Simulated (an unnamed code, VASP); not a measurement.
# Co: VASP beside the unnamed code

INCAR

```
SYSTEM = Co
PREC = Accurate
ENCUT = 600
EDIFF = 1E-6
ISMEAR = 0
SIGMA = 0.1
LREAL = .False.
LASPH = .True.
NELM = 150
ALGO = Normal
ISIF = 3
LWAVE = .False.
LCHARG = .False.
ISPIN = 2
MAGMOM = 0.88 0.88 0.88 0.88
LORBIT = 11
LMAXMIX = 4
GGA = PE
IBRION = 2
NSW = 90
EDIFFG = -0.04
```

File KPOINTS:

```
Automatic mesh
0
Gamma
  6 6 6
  0 0 0
```

File POSCAR:

```
Co
1.0
    1.3926417893     -4.4177458573      0.0000000000
    1.3926417893      4.4177458573      0.0000000000
    0.0000000000      0.0000000000      3.6856622581
Co
4
Direct
    0.0980000000      0.9020000000      0.9100000000
    0.5980000000      0.4020000000      0.5900000000
    0.9020000000      0.0980000000      0.0900000000
    0.4020000000      0.5980000000      0.4100000000
```

Input for the unnamed code:

```yaml
crystal:
  lattice:
    - [1.3926417893, -4.4177458573, 0.0]
    - [1.3926417893, 4.4177458573, 0.0]
    - [0.0, 0.0, 3.6856622581]
  atoms:
    - { symbol: Co, position: [0.098, 0.902, 0.91], spin: 0.88 }
    - { symbol: Co, position: [0.598, 0.402, 0.59], spin: 0.88 }
    - { symbol: Co, position: [0.902, 0.098, 0.09], spin: 0.88 }
    - { symbol: Co, position: [0.402, 0.598, 0.41], spin: 0.88 }
basis:
  ecutwfc: 420
kpoints:
  mp_grid: { grid: [6, 6, 6] }
hamiltonian:
  xc: pbe
scf:
  occupations: { method: gaussian, width: 0.1 }
  lower_state_search: "off"
output:
  forces: true
  stress: true
  eigenvalues: true
  populations: true
magnetization:
  spin_polarized: true
relax:
  adjacent_minimum: "off"
  f_tol: 0.04
  max_steps: 70
  cell: { stress_tol: 0.4 }
```

Alike in both runs: task relaxation of cell and atoms; functional PBE; k mesh 6 × 6 × 6; occupations gaussian, width 0.1 eV; collinear spin.

|  | VASP | unnamed code |
| --- | --- | --- |
| version | VASP 6.6.1 | unnamed code |
| potentials or method | VASP PAW PBE potentials, release 64 (Co), cutoff 600 eV | scalar-relativistic, plane waves, PAW |
| valence electrons in the cell | 36 | 68 |

|  | VASP | unnamed code | unnamed code less VASP |
| --- | --- | --- | --- |
| gap on the k mesh at the Fermi level, each at its own relaxed structure (eV) | none | none | - |
| net moment per atom (μB) | 1.72 | 1.73 | +0.013 |
| size of the moment on the site where the two differ most (μB) | 1.73 | 1.78 | +0.047 |
| relaxed volume (Å³/atom) | 11.56 | 11.63 | +0.064 |
| relaxed cell length with the largest relative difference (Å) | 4.571 | 4.584 | +0.0132 |

Site moments also hang on the region over which each program counts them. A gap of «none» marks a metal or a gap that the smearing closes. VASP's potentials hold 36 valence electrons a cell and the unnamed code's 68, so a difference there can come from the potentials and not from the codes.

The k mesh is coarse, so the values compare programs but aren't converged. Noted on VASP's run: too few bands were computed for a metal, which may touch its energy and stress.

A second look at the settings:

The output of the VASP run above holds a warning:

```
Your highest band is occupied at some k-points! Unless you are
performing a calculation for an insulator or semiconductor, without
unoccupied bands, you have included TOO FEW BANDS!! Please increase
the parameter NBANDS in file INCAR to ensure that the highest band
is unoccupied at all k-points. It is always recommended to include
a few unoccupied bands to accelerate the convergence of
molecular-dynamics runs (even for insulators or semiconductors),
since the presence of unoccupied bands improves wavefunction
prediction and helps to suppress 'band-crossings'.
```

With 24 bands the highest one wasn't always empty. A run without an empty band can't tell whether further states should be occupied, and if they should, its results are off.

So the calculation was run again with this line in the INCAR, all else as before:

```
NBANDS = 34
```

The warning no longer appears.

|  | first run | second run |
| --- | --- | --- |
| relaxed volume per atom (Å³) | 11.56 | 11.57 |
| relaxed length of the first cell vector (Å) | 4.571 | 4.571 |
| size of the cell's net moment (μB) | 6.88 | 6.88 |

Here the values hardly move, which could only be known by checking.

Both runs used VASP 6.6.1, the later one in a build with local bug fixes.
